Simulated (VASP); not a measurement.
Here is a VASP 6.6.1 calculation.

Contents of INCAR:

```
SYSTEM = MgO
ALGO = Normal ; EDIFF = 1E-6
ENCUT = 600 ; GGA = CA
GGA_COMPAT = .FALSE. ; ISIF = 2
ISMEAR = 0 ; LASPH = .TRUE.
LCHARG = .FALSE. ; LREAL = .FALSE.
LWAVE = .FALSE. ; NBANDS = 15
NELM = 120 ; PREC = Accurate
SIGMA = 0.05
```

KPOINTS

```
k-points
0
G
  9 9 8
  0 0 0
```

The input POSCAR:

```
MgO
1.0
    2.9380209034      0.0000000000      0.0000000000
   -1.4690104517      2.5444007392      0.0000000000
    0.0000000000      0.0000000000      2.5992896000
Mg O
1 1
Direct
    0.0000000000      0.0000000000      0.0000000000
    0.3333333333      0.6666666667      0.5000000000
```

Potentials or basis: VASP PAW LDA potentials, release 64 (Mg_sv, O).

Launch:

```console
$ cat potpaw_LDA.64/Mg_sv/POTCAR potpaw_LDA.64/O/POTCAR > POTCAR
$ mpirun -np 1 vasp_std > vasp.out
```

Estimate the pressure.

-4.4 GPa.

Predict the band gap on the k mesh.

3.00 eV, indirect (least direct gap 3.35 eV).

Stress tensor (GPa, compression positive):
```
-10.03   0.00   0.00
  0.00 -10.03   0.00
  0.00   0.00   6.73
```

Caveat: the cell differs from its parent crystal (strain +0.000 along x and y, -0.030 along z); the cutoff is under 1.25 times the usual one of these potentials, so pressure, stress and relaxed cells hold a basis-set (Pulay) error. A k mesh can miss the band edges.

Checking the settings:

There is a fault in the input of the VASP run above. ENCUT = 600 eV leaves little margin over the default cutoff (ENMAX) of the Mg_sv potential. An incomplete basis shows most in the stress, where it acts as a false pressure (Pulay stress), and so also in a relaxed cell. The usual choice for stresses is about 1.3 times the largest ENMAX.

The run was repeated with this line in the INCAR, and nothing else changed:

```
ENCUT = 650
```

|  | first run | second run |
| --- | --- | --- |
| pressure (GPa) | -4.44 | -4.78 |
| gap on the k mesh (eV) | 3.00 | 2.99 |

With the change the pressure falls by 0.34 GPa. As far as this setting goes, the second run's values are the better ones. The other settings and the input cell are as before, and weren't tested.

Both runs used VASP 6.6.1, the later one in a build with local bug fixes that don't change this comparison. The second took 7.1 s on one core of an Intel Xeon 6975P-C, on a shared host.
